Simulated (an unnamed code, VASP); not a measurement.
# Cross-check of Ga2SeS between VASP and the unnamed code, part 2 of 2

Aim: how closely do two programs agree when they are given the same cell, functional and k mesh? Of the first pair: The structure shown is the start of the unnamed-code relaxation below; VASP solves that cell, so the two are compared at the walk's first step.

VASP 6.6.1 and the unnamed code.

So far: Starting point; the unnamed code: relaxation, PBE; VASP: single point, PBE, start cell, pair 1.

## (3) VASP: single point, PBE, start cell, pair 1 (continued)

Level of this step: PBE; plane waves and PAW (Se, Ga_d, S) (VASP).

Numbers of over 12 decimals in the logs are rounded to 6 here.

Parts of OUTCAR (step 3):

```text
ion  position               nearest neighbor table
   1  0.000  0.000  0.381-   2 2.41   2 2.41   2 2.41
   2  0.667  0.667  0.347-   1 2.41   1 2.41   1 2.41   3 2.51
   3  0.667  0.667  0.272-   4 2.41   4 2.41   4 2.41   2 2.51
   4  0.333  0.333  0.239-   3 2.41   3 2.41   3 2.41

  LATTYP: Found a hexagonal cell.
 ALAT       =     3.7108057709
 C/A-ratio  =     8.9485745280

 Subroutine GETGRP returns: Found  6 space group operations
 (whereof  6 operations were pure point group operations)

The static configuration has the point symmetry C_3v.

 Found     10 irreducible k-points:

   k-points           NKPTS =     10   k-points in BZ     NKDIM =     10   number of bands    NBANDS=     25

   dimension x,y,z NGX =    24 NGY =   24 NGZ =  224
   dimension x,y,z NGXF=    48 NGYF=   48 NGZF=  448

   ENCUT  =  400.0 eV  29.40 Ry    5.42 a.u.   6.05  6.05 54.15*2*pi/ulx,y,z

   NELECT =      38.0000    total number of electrons

 k-points in reciprocal lattice and weights: Automatic mesh
   0.00000000  0.00000000  0.00000000       0.016
   0.12500000  0.00000000  0.00000000       0.094
   0.25000000  0.00000000  0.00000000       0.094
   0.37500000  0.00000000  0.00000000       0.094
   0.50000000  0.00000000  0.00000000       0.047
   0.25000000  0.12500000  0.00000000       0.094
   0.37500000  0.12500000  0.00000000       0.188
   0.50000000  0.12500000  0.00000000       0.188
   0.50000000  0.25000000  0.00000000       0.094
  -0.37500000  0.25000000  0.00000000       0.094

 dipolmoment           0.000000      0.000000     -0.044735 electrons x Angstroem

 average (electrostatic) potential at core
       1 -61.7261       2 -73.7340       3 -73.4984       4 -94.6706

 E-fermi :  -2.8030

 k-point     1 :       0.0000    0.0000    0.0000
  band No.  band energies     occupation
    ...
     15      -4.7537      2.00000
     16      -4.7537      2.00000
     17      -4.6387      2.00000
     18      -4.6387      2.00000
     19      -3.9241      2.00000
     20      -1.9045      0.00000
     21      -0.7849      0.00000
     22       1.0868      0.00000
     23       1.0868      0.00000
     24       1.3080      0.00000
    ...

 k-point     2 :       0.1250    0.0000    0.0000
  band No.  band energies     occupation
    ...
     15      -5.7724      2.00000
     16      -5.5449      2.00000
     17      -4.9829      2.00000
     18      -4.8658      2.00000
     19      -3.8238      2.00000
     20      -1.1245      0.00000
     21      -0.0802      0.00000
     22       0.5415      0.00000
     23       1.3848      0.00000
     24       1.5172      0.00000
    ...

 k-point     3 :       0.2500    0.0000    0.0000
  band No.  band energies     occupation
    ...
     15      -6.9518      2.00000
     16      -6.1687      2.00000
     17      -5.4885      2.00000
     18      -5.2952      2.00000
     19      -3.9498      2.00000
     20      -1.1009      0.00000
     21      -0.3406      0.00000
     22       0.3466      0.00000
     23       1.7807      0.00000
     24       1.9564      0.00000
    ...

  Total        1.0336184      1.0336182     -0.0337328      0.0000000      0.0000000      0.0000000
  in kB        4.1819768      4.1819762     -0.1364816      0.0000000      0.0000000      0.0000000
  external PRESSURE =       2.7424905 kB  Pullay stress =       0.0000000 kB

  energy-cutoff  :      400.00
  volume of cell :      395.99
      direct lattice vectors                 reciprocal lattice vectors
     3.710806000  0.000000000  0.000000000     0.269483234 -0.155586230  0.000000000
     1.855403000  3.213652000  0.000000000     0.000000000  0.311172460  0.000000000
     0.000000000  0.000000000 33.206422000     0.000000000  0.000000000  0.030114657

 POSITION                                       TOTAL-FORCE (eV/Angst)
 -----------------------------------------------------------------------------------
      0.00000      0.00000     12.63530         0.000000     -0.000000      1.035547
      3.71081      2.14244     11.53807         0.000000      0.000000     -1.281758
      3.71081      2.14244      9.02933        -0.000000     -0.000000     -0.147625
      1.85540      1.07122      7.93209         0.000000     -0.000000      0.393837
 -----------------------------------------------------------------------------------
    total drift:                               -0.000000     -0.000076     -0.004520

  FREE ENERGIE OF THE ION-ELECTRON SYSTEM (eV)
  ---------------------------------------------------
  free  energy   TOTEN  =       -15.7720191503 eV

  energy  without entropy=      -15.7720191494  energy(sigma->0) =      -15.77201915

 vacuum level on the upper side and lower side of the slab         1.745         2.423

 total charge
# of ion       s       p       d       tot
------------------------------------------
    1        1.464   2.405   0.035   3.903
    2        0.894   0.780  10.006  11.680
    3        0.876   0.689   9.997  11.562
    4        1.349   2.340   0.000   3.690
--------------------------------------------------
tot          4.583   6.214  20.038  30.835

[... 3 further parts left out ...]
```

The gap is read on the k-mesh alone, so it is an upper bound where the band edges lie off the mesh.

## (4) Differences

Known differences besides the potentials themselves: the unnamed code cuts the interaction across the vacuum, VASP repeats the sheet with a dipole correction (LDIPOL); the data sets hold 48 valence electrons in the unnamed code (on its default PAW (the set named soft_2) files) and 38 in VASP; the cutoff is 420 eV in the unnamed code and 400 eV in VASP. Total energies have different zeros and are not compared.

Forces (eV/Å; atoms numbered as in POSCAR):

```csv
atom,"unnamed code x, y, z","VASP x, y, z"
Se1,"0.000, 0.000, 1.002","0.000, 0.000, 1.036"
Ga2,"0.000, 0.000, -1.254","0.000, 0.000, -1.282"
Ga3,"0.000, 0.000, -0.155","0.000, 0.000, -0.148"
S4,"0.000, 0.000, 0.407","0.000, 0.000, 0.394"
```

The forces differ by 13 meV/Å r.m.s., which is 2.7 % of the r.m.s. force of 0.491 eV/Å (both taken over all components). Where the cell holds vacuum, a pressure given here is an average over it and none of the material.

## (5) the unnamed code: relaxation, PBE

This run makes the geometry at which the two programs are then compared.

The structure compared here is the end of the unnamed-code relaxation.

This is the run of step 2 again, met here at its other cell.

## (6) VASP: single point, PBE, relaxed cell, pair 2

The same cell, functional, mesh and smearing now go to VASP, with its own data sets.

INCAR reads:

```
SYSTEM = Ga2SeS
PREC = Accurate
ENCUT = 400
EDIFF = 1E-06
NELM = 120
ISMEAR = -1
SIGMA = 0.05
LREAL = .FALSE.
ALGO = Normal
GGA = PE
NBANDS = 25
LORBIT = 11
LWAVE = .FALSE.
LCHARG = .FALSE.
ISIF = 2
LDIPOL = .TRUE.
IDIPOL = 3
DIPOL = 0.5 0.5 0.31
LVHAR = .TRUE.
LASPH = .TRUE.
GGA_COMPAT = .FALSE.
EFERMI = MIDGAP
NELMDL = -8
KPAR = 2
```

POSCAR reads:

```
Ga2SeS
1.0
    3.7339274017     -0.0000000058      0.0000000000
    1.8669637059      3.2336759828      0.0000000000
    0.0000000000      0.0000000000     33.2064221917
Se Ga S
1 2 1
Direct
    0.0000000000      0.0000000000      0.3817863177
    0.6666666667      0.6666666667      0.3454796600
    0.6666666667      0.6666666667      0.2713048544
    0.3333333333      0.3333333333      0.2401893205
```

KPOINTS reads:

```
Automatic mesh
0
Gamma
8 8 1
0 0 0
```

Potentials, in the order of the species: Se, Ga_d and S (PBE family, release 64).

Started as:

```bash
> mpirun -np 2 vasp_std
```

The log of the run:

```text
[... set-up lines as in an earlier step ...]
 entering main loop
       N       E                     dE             d eps       ncg     rms          rms(c)
DAV:   1     0.236586003422E+03    0.23659E+03   -0.14619E+04   572   0.108E+03
DAV:   2     0.143417187668E+02   -0.22224E+03   -0.21802E+03   641   0.257E+02
DAV:   3    -0.151064051684E+02   -0.29448E+02   -0.29256E+02   681   0.974E+01
DAV:   4    -0.162384280650E+02   -0.11320E+01   -0.11302E+01   749   0.214E+01
[...]
DAV:  23    -0.158544963365E+02   -0.83731E-05   -0.19930E-07   445   0.222E-03    0.394E-04
DAV:  24    -0.158544982664E+02   -0.19299E-05   -0.56030E-08   477   0.179E-03    0.239E-04
DAV:  25    -0.158544990566E+02   -0.79023E-06   -0.15580E-08   454   0.129E-03
   1 F= -.15854499E+02 E0= -.15854499E+02  d E =-.131319E-08
```

From OUTCAR (step 6):

```text
  Total       -0.0506500     -0.0506500     -0.0468012     -0.0000000      0.0000000      0.0000000
  in kB       -0.2023977     -0.2023977     -0.1870177     -0.0000000      0.0000000      0.0000000
  external PRESSURE =      -0.1972711 kB  Pullay stress =       0.0000000 kB

 POSITION                                       TOTAL-FORCE (eV/Angst)
 -----------------------------------------------------------------------------------
      0.00000      0.00000     12.67776         0.000000     -0.000000      0.035303
      3.73393      2.15578     11.47214         0.000000     -0.000000     -0.029737
      3.73393      2.15578      9.00906        -0.000000      0.000000      0.007939
      1.86696      1.07789      7.97583         0.000000     -0.000000     -0.013505
 -----------------------------------------------------------------------------------
    total drift:                               -0.000000     -0.000000     -0.004380

  FREE ENERGIE OF THE ION-ELECTRON SYSTEM (eV)
  ---------------------------------------------------
  free  energy   TOTEN  =       -15.8544990566 eV

  energy  without entropy=      -15.8544990553  energy(sigma->0) =      -15.85449906

[... 1 part as in an earlier step ...]

[... 2 further parts left out ...]
[key lines of the parts left out:]
E-fermi :  -2.9123
```

## (7) Comparison

What differs besides the data sets and the points named for the pairs above, as far as they apply: the data sets hold 48 valence electrons in the unnamed code (on its default PAW (the set named soft_2) files) and 38 in VASP. Total energies have different zeros and are not compared.

Compared:

```csv
quantity,unnamed code,VASP,difference
gap on the k mesh (eV),1.886,1.881,+0.005
```

The largest component of a force difference here is 29 meV/Å. A gap on the mesh is an upper bound, since the band edges may lie between its points. Where the cell holds vacuum, a pressure given here is an average over it and none of the material.

## (8) Results

| Item | Value |
| --- | --- |
| r.m.s. force difference (single point, PBE, start cell, pair 1) | 2.7 % of the r.m.s. force |
| r.m.s. force difference (single point, PBE, relaxed cell, pair 2) | 12 meV/Å |

The r.m.s. force difference is 12 meV/Å (single point, PBE, relaxed cell, pair 2), at about the 12 meV/Å picked in this series as the mark of a large difference. The data sets hold unlike numbers of valence electrons (48 in the unnamed code and 38 in VASP), so part of the differences may come from the potentials. What causes the difference of the single point, PBE, relaxed cell, pair 2 pair stays open here. 1 further pair of this series is not shown here. Such differences can come from data sets, numerical settings and the points named under the comparisons, not from the functional's error against experiment.

[Lines on the potential files, build, host, timing and source positions are cut from VASP's logs without a mark.]

[Logs are printed without paths, hosts, clocks, repeated set-up lines and the standing remarks that a program may print on its own settings, such as how far it seeks lower states.]

[Hosts, paths, dates, database ids (printed as entryN), source tags and the programs' standing remarks are cut or masked in the printed files.]

[VASP runs that did not converge can be left out without a line of their own.]
